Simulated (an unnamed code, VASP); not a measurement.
# PtS2: VASP beside the unnamed code, part 2 of 2

Aim: how closely do two programs agree when they are given the same cell, functional and k mesh? The cell is taken from a series of runs on this material, whose earlier steps may have relaxed, scaled, displaced or heated it; both programs get it as it stands.

VASP 6.6.1 and the unnamed code.

So far: Set-up; VASP: zone-centre phonons, PBE.

### Step 3. The unnamed code: zone-centre phonons, PBE

Level of this step: the unnamed code beside VASP: Kohn-Sham DFT, plane waves, PBE (unnamed code).

The unnamed code runs on its PAW soft_1 files.

The same cell, functional, mesh and smearing now go to the unnamed code, which takes its cutoff from its data sets.

input.yaml reads:

```yaml
crystal:
  lattice:
    - [3.485238871, 0.0, 0.0]
    - [-1.7426194355, 3.1390376165, 0.0]
    - [0.0, 0.0, 30.0]
  atoms:
    - { symbol: Pt, position: [0.3487547028, 0.6975094056, 0.3333333333] }
    - { symbol: S, position: [0.6589559819, 0.3179119639, 0.3781023919] }
    - { symbol: S, position: [0.6589559819, 0.3179119639, 0.2885642748] }
  periodic: [true, true, false]
kpoints:
  mp_grid: { grid: [15, 15, 1] }
hamiltonian:
  xc: pbe
  pseudopotentials: { kind: paw, paw: { folder: soft_1 } }
scf:
  occupations: { method: methfessel_paxton, width: 0.2 }
output:
  eigenvalues: true
phonons:
  method: dfpt
```

On the command line:

```sh
$ dft run input.yaml --threads 4 --pin off --max-ram 16384MiB --backend cpu --events-out ev --progress --plain --runs-dir out
```

Numbers of over 12 decimals in the logs are rounded to 6 here.

The log of the run:

```text
zone centre: on kpoints.mp_grid the ground state, and the responses unless they are solved on pairs of k-points, stand on 64 of the mesh's 225 k-points, reduced under 2 symmetry operations, with k and −k counted as one. Each operation leaves every solved displacement unchanged or reverses it
Engine: dft, aarch64-unknown-linux-gnu
Pseudopotentials: kind: paw
Pseudopotential: Pt, paw, valence charge 18, recommended cutoff 420 eV (normal), soft_1/Pt.paw
Pseudopotential: S, paw, valence charge 6, recommended cutoff 420 eV (normal), soft_1/S.paw
Functional definition: PBE
  parameter kappa = 0.804
  parameter beta = 0.066725
  exchange = pbe_x(kappa = kappa, mu = beta*pi^2/3)
  correlation = pbe_c(beta = beta)
Crystal: 3 atoms, lattice volume = 328.209 Å³
Basis set: ecut = 420 eV, 6359 PW (Γ), exchange–correlation on 48×48×432 points (8 copies of the dense FFT grid, shifted against one another)
Bands: 19, of which v1, the nominal top of the filled ones, is band 15 counted from 1 (14 counted from 0)
Symmetry: 4 space group operations
k-points: 64 of 225 (irreducible under 2 space group operations, time reversal used)
Non-local potential: Pt, projectors of the file, l = 0: 3, l = 1: 2, l = 2: 2, l = 3: 1
Non-local potential: S, projectors of the file, l = 0: 2, l = 1: 2, l = 2: 1
PAW form: soft (Blöchl's): semilocal exchange-correlation on the pseudo side does not see the compensation charge
PAW one-centre angular grid: Pt, 590 points (default); XC on 64 Gauss nodes
PAW one-centre angular grid: S, 110 points (default); XC on 64 Gauss nodes
Initial density: superposition of atomic densities (neutral atoms: chi_scale 0, normalization atom)
Initial wavefunctions: pseudopotential atomic-orbital guess
Functional: x = pbe(κ = 0.804, μ = 0.219515), c = pbe(β = 0.066725)
SCF iter   1: F=—  HF=-14329.160058 eV  |F-HF|=—  |Δ(HF+E_count)|=         —  Δρ=3.74e-2  dr2=6.27e0  ethr=3.10e-3  ⟨swp⟩=15.7  Hψ=11779  notcnv=0
preconditioner: auto → LDOS  [metal: Δε(μ)=0.049 eV  Ē_g=8.505 eV  σ=0.200 eV  W_gap=0.20  n_scr=16 (ndim 8)  ℏωp=9.6 eV  f_vac=0.781  D(μ)=2.43/eV (n_scr^D=10)  β→1.0]
SCF iter   2: F=—  HF=-14328.330118 eV  |F-HF|=—  |Δ(HF+E_count)|=   8.30e-1  S|Δr|=    0.00e0  Δρ=1.49e-2  dr2=4.79e-1  ethr=3.10e-3  ⟨swp⟩=3.8  Hψ=3559  notcnv=0
SCF iter   3: F=—  HF=-14328.186955 eV  |F-HF|=—  |Δ(HF+E_count)|=   1.43e-1  S|Δr|=    0.00e0  Δρ=6.01e-3  dr2=1.74e-1  ethr=1.60e-3  ⟨swp⟩=2.9  Hψ=3294  notcnv=0
SCF iter   4: F=—  HF=-14328.156937 eV  |F-HF|=—  |Δ(HF+E_count)|=   3.00e-2  S|Δr|=    0.00e0  Δρ=2.57e-3  dr2=3.46e-2  ethr=5.78e-4  ⟨swp⟩=3.2  Hψ=2559  notcnv=0
SCF iter   5: F=—  HF=-14328.150786 eV  |F-HF|=—  |Δ(HF+E_count)|=   6.15e-3  S|Δr|=    0.00e0  Δρ=5.13e-4  dr2=1.46e-3  ethr=1.15e-4  ⟨swp⟩=2.5  Hψ=2102  notcnv=0
SCF iter   6: F=—  HF=-14328.150831 eV  |F-HF|=—  |Δ(HF+E_count)|=   4.49e-5  S|Δr|=    0.00e0  Δρ=6.79e-5  dr2=1.39e-5  ethr=4.87e-6  ⟨swp⟩=3.0  Hψ=2641  notcnv=0
SCF iter   7: F=—  HF=-14328.150841 eV  |F-HF|=—  |Δ(HF+E_count)|=   9.21e-6  S|Δr|=    0.00e0  Δρ=1.77e-5  dr2=8.60e-7  ethr=4.65e-8  ⟨swp⟩=4.3  Hψ=3380  notcnv=0
SCF iter   8: F=—  HF=-14328.150944 eV  |F-HF|=—  |Δ(HF+E_count)|=   1.03e-4  S|Δr|=    0.00e0  Δρ=6.06e-6  dr2=2.25e-7  ethr=2.87e-9  ⟨swp⟩=3.8  Hψ=3116  notcnv=0
SCF iter   9: F=—  HF=-14328.150944 eV  |F-HF|=—  |Δ(HF+E_count)|=   1.37e-7  S|Δr|=    0.00e0  Δρ=2.26e-6  dr2=2.11e-8  ethr=7.51e-10  ⟨swp⟩=3.0  Hψ=2345  notcnv=0
SCF iter  10: F=—  HF=-14328.150944 eV  |F-HF|=—  |Δ(HF+E_count)|=   3.65e-8  S|Δr|=    0.00e0  Δρ=4.85e-7  dr2=9.71e-10  ethr=7.05e-11  ⟨swp⟩=3.5  Hψ=2799  notcnv=0
SCF iter  11: F=—  HF=-14328.150944 eV  |F-HF|=—  |Δ(HF+E_count)|=   4.02e-9  S|Δr|=    0.00e0  Δρ=1.16e-7  dr2=7.29e-11  ethr=3.24e-12  ⟨swp⟩=3.4  Hψ=2786  notcnv=0
SCF iter  12: F=-14328.150944 eV  HF=-14328.150944 eV  |F-HF|=3.00e-10  |Δ(HF+E_count)|=   1.06e-9  S|Δr|=    0.00e0  Δρ=3.54e-8  dr2=4.14e-12  ethr=1.00e-12  ⟨swp⟩=17.6  Hψ=11218  notcnv=0
SCF 1 converged in 12 iterations: F = -14328.150944 eV  dr2 = 4.14e-12
  greatest PAW one-centre occupation: 1.000 electrons in one spin orbital (limit 2), on the Pt atom at site 0 (counted from 0), in its partial waves of l = 0
DFPT response loops at Γ: preconditioner auto → none (partly filled bands, converged f_vac=0.784); β = 0.50; Broyden in place of MSR1
SCF converged after 12 iterations
Stability not checked: this state was not tested for a lower state beside it, because cold or Methfessel-Paxton smearing, or corrected tetrahedra, fill the levels in a way that the test cannot read (fill_not_monotonic; see scf.lower_state_search)
Free energy (F): -14328.150944 eV
Harris-Foulkes:  -14328.150944 eV  (|F-HF|=3.00e-10)
Internal energy: -14328.150353 eV  (E = F + TS)
E sigma→0 (E₀):  -14328.150796 eV
Entropy (-TS):   -0.000591 eV (-0.197 meV/atom)
Fermi energy:    -5.175144 eV
--- Per-component energies (eV) ---
  E_band       = -794.394304
  E_kinetic    = 802.978934
  E_local      = -49865.404006  (includes V_loc(G=0)·N_el)
  E_nonlocal   = 272.886732
  E_hartree    = 24382.225430
  E_xc         = -407.099585
  E_vxc        = -432.760133  (∫ρ·V_xc dr)
  E_paw        = -10700.611117  (= ΣΔE_a)
  E_vpaw       = -336.547849  (= ΣTr[D̂ρ^β])
  E_aug_tail   = 0.001123  (compensation charges beyond the density's cutoff)
  E_ewald      = 21186.872135
  E_smearing   = -0.000591  (= −TS)
  E_closure    = -0.000000  (closes the sum)
  Σ components = -14328.150944   (vs F -14328.150944, Δ=0.00e0)
--- Band table (eV; the first three rows and the last of 64) ---
  k-point 0: bands = [... 11 lower, -7.3396, -6.3696, -5.2699, -4.9607, -4.3720, -4.1431, -2.2962, -0.4609]
  k-point 1: bands = [... 11 lower, -7.4313, -6.3377, -5.1968, -5.0788, -4.5089, -4.2552, -2.0785, -0.4022]
  k-point 2: bands = [... 11 lower, -7.6935, -6.3044, -5.3476, -5.0003, -4.7779, -4.5628, -1.5443, -0.2395]
  k-point 63: bands = [... 11 lower, -8.5734, -7.6640, -7.0015, -5.9696, -4.5558, -3.8448, -0.4507, 1.2556]
--- Phonons (Γ-DFPT): 6 representative perturbations + reference, on 64 of 225 k-points (Σ response iterations 34) ---
  k mesh reduced under 2 symmetry operations, with k and −k counted as one. Each operation leaves every solved displacement unchanged or reverses it
  ASR residual: 1.077e-4 → 0.000e0 eV/Å²; symmetrization residual: 6.408e-6 eV/Å²
  ASR residual per site (eV/Å²): 1.08e-4 2.19e-5 2.19e-5
  Γ frequencies (cm⁻¹): -100.20 -47.83 0.00 0.00 0.00 122.67 205.12 207.39 298.66
  non-analytic LO–TO correction: not included (Born effective charges unavailable; polar crystals: no LO–TO splitting at Γ)
```

Wall time 99 s (4 threads of Arm Neoverse V1, shared host); peak memory 1.6 GiB.

In the SCF lines HF is the Harris–Foulkes energy and dr2 the Hartree energy of the density residual, in eV; the loop may stop once dr2 is under the threshold and the program's other checks hold. Hψ counts applications of the Hamiltonian.

### Step 4. Side by side

Known differences besides the potentials themselves: the unnamed code cuts the interaction across the vacuum, VASP repeats the sheet with a dipole correction (LDIPOL); the data sets hold 30 valence electrons in the unnamed code (on its PAW soft_1 files) and 22 in VASP; the cutoff is 420 eV in the unnamed code and 500 eV in VASP. Total energies have different zeros and are not compared.

Compared:

| quantity | unnamed code | VASP | difference |
| --- | --- | --- | --- |
| frequency 5 of the sorted lists (cm⁻¹) | 0.0 | 57.9 | -57.9 |

That frequency is where the two lists differ most. Here are all the zone-centre modes by rising frequency (cm⁻¹; imaginary ones negative). Three are rigid translations and should lie at zero:

| program | modes |
| --- | --- |
| unnamed code | -100.2, -47.8, 0.0, 0.0, 0.0, 122.7, 205.1, 207.4, 298.7 |
| VASP | -76.0, -55.2, 0.0, 0.4, 57.9, 124.1, 204.6, 215.2, 297.2 |

Not compared: the zone-centre modes one by one (VASP has an acoustic mode far from zero). Where the cell holds vacuum, a pressure given here is an average over it and none of the material.

### Step 5. Summary of results

```
difference in frequency 5 of the sorted lists (zone-centre phonons, PBE) : -58 cm⁻¹
```

The difference in frequency 5 of the sorted lists is -58 cm⁻¹ (zone-centre phonons, PBE). The data sets hold unlike numbers of valence electrons (30 in the unnamed code and 22 in VASP), so part of the differences may come from the potentials. What causes the difference of the zone-centre phonons, PBE pair stays open here. VASP runs on this material, other cells and data sets included, that failed, so that no pair exists: zone-centre phonons, PBE (timeout). How closely two codes agree says nothing of how well the functional describes the real material.

### Correction: the dipole correction in a response run

The run discussed here is from an earlier part, so its input isn't shown above.

The input of VASP's phonon run of PtS2 at PBE with 109.40 Å³ of cell an atom combines linear response (IBRION = 8) with the dipole correction (LDIPOL). VASP doesn't warn of that, but in this version the combination can spoil the modes that move atoms along the normal. The modes show it: a free slab can be moved in any direction at no cost, so three of them must be zero, yet only two lie within 10 cm⁻¹ of zero.

The rerun leaves the dipole correction out. Changes to INCAR:

```diff
-LDIPOL = .TRUE.
-IDIPOL = 3
-DIPOL = 0.5 0.5 0.333
-LVHAR = .TRUE.
-KPAR = 2
+KPAR = 16
```

KPAR shares the k points among the ranks. The runs of the test:

| run | LDIPOL |
| --- | --- |
| first run | on |
| rerun | off |
| finite displacements | on |

The modes in cm⁻¹, with imaginary ones negative and each column sorted, so that a row need not be the same vibration throughout:

| no. | first run | rerun | finite displacements | unnamed code, unchanged |
| --- | --- | --- | --- | --- |
| 1 | -76.0 | -85.2 | -100.8 | -100.2 |
| 2 | -55.2 | -55.2 | -55.4 | -47.8 |
| 3 | 0.0 | -0.1 | -0.2 | 0.0 |
| 4 | 0.4 | 0.0 | 0.0 | 0.0 |
| 5 | 57.9 | 0.4 | 0.4 | 0.0 |
| 6 | 124.1 | 124.1 | 122.8 | 122.7 |
| 7 | 204.6 | 204.5 | 204.3 | 205.1 |
| 8 | 215.2 | 208.4 | 207.5 | 207.4 |
| 9 | 297.2 | 296.9 | 296.9 | 298.7 |

Finite displacements (IBRION = 6) are an independent check, and do work with the dipole correction. Row by row, the rerun and that check differ most at no. 1 (-85.2 against -100.8 cm⁻¹). Where the two methods differ, the frequency stays in doubt. The first run was on 2 MPI ranks of AMD EPYC 7R43 (Zen 3), shared host. The new runs used another build of VASP 6.6.1, on 16 MPI ranks of AMD EPYC (Zen 4) in a virtual machine, shared host.

Row by row, the first run and the rerun differ most at no. 1 (-76.0 against -85.2 cm⁻¹), no. 5 (57.9 against 0.4 cm⁻¹) and no. 8 (215.2 against 208.4 cm⁻¹). Row by row, the rerun and the unnamed code differ most at no. 1 (-85.2 against -100.2 cm⁻¹) and no. 2 (-55.2 against -47.8 cm⁻¹). These values supersede the first ones. Other numbers and conclusions above still rest on the first settings, and may be off too.

[Lines on the potential files, build, host, timing and source positions are cut from VASP's logs without a mark.]

[Logs are printed without paths, hosts, clocks, repeated set-up lines and the standing remarks that a program may print on its own settings, such as how far it seeks lower states.]

[Hosts, paths, dates, database ids (printed as entryN), source tags and the programs' standing remarks are cut or masked in the printed files.]

[VASP runs that did not converge can be left out without a line of their own.]
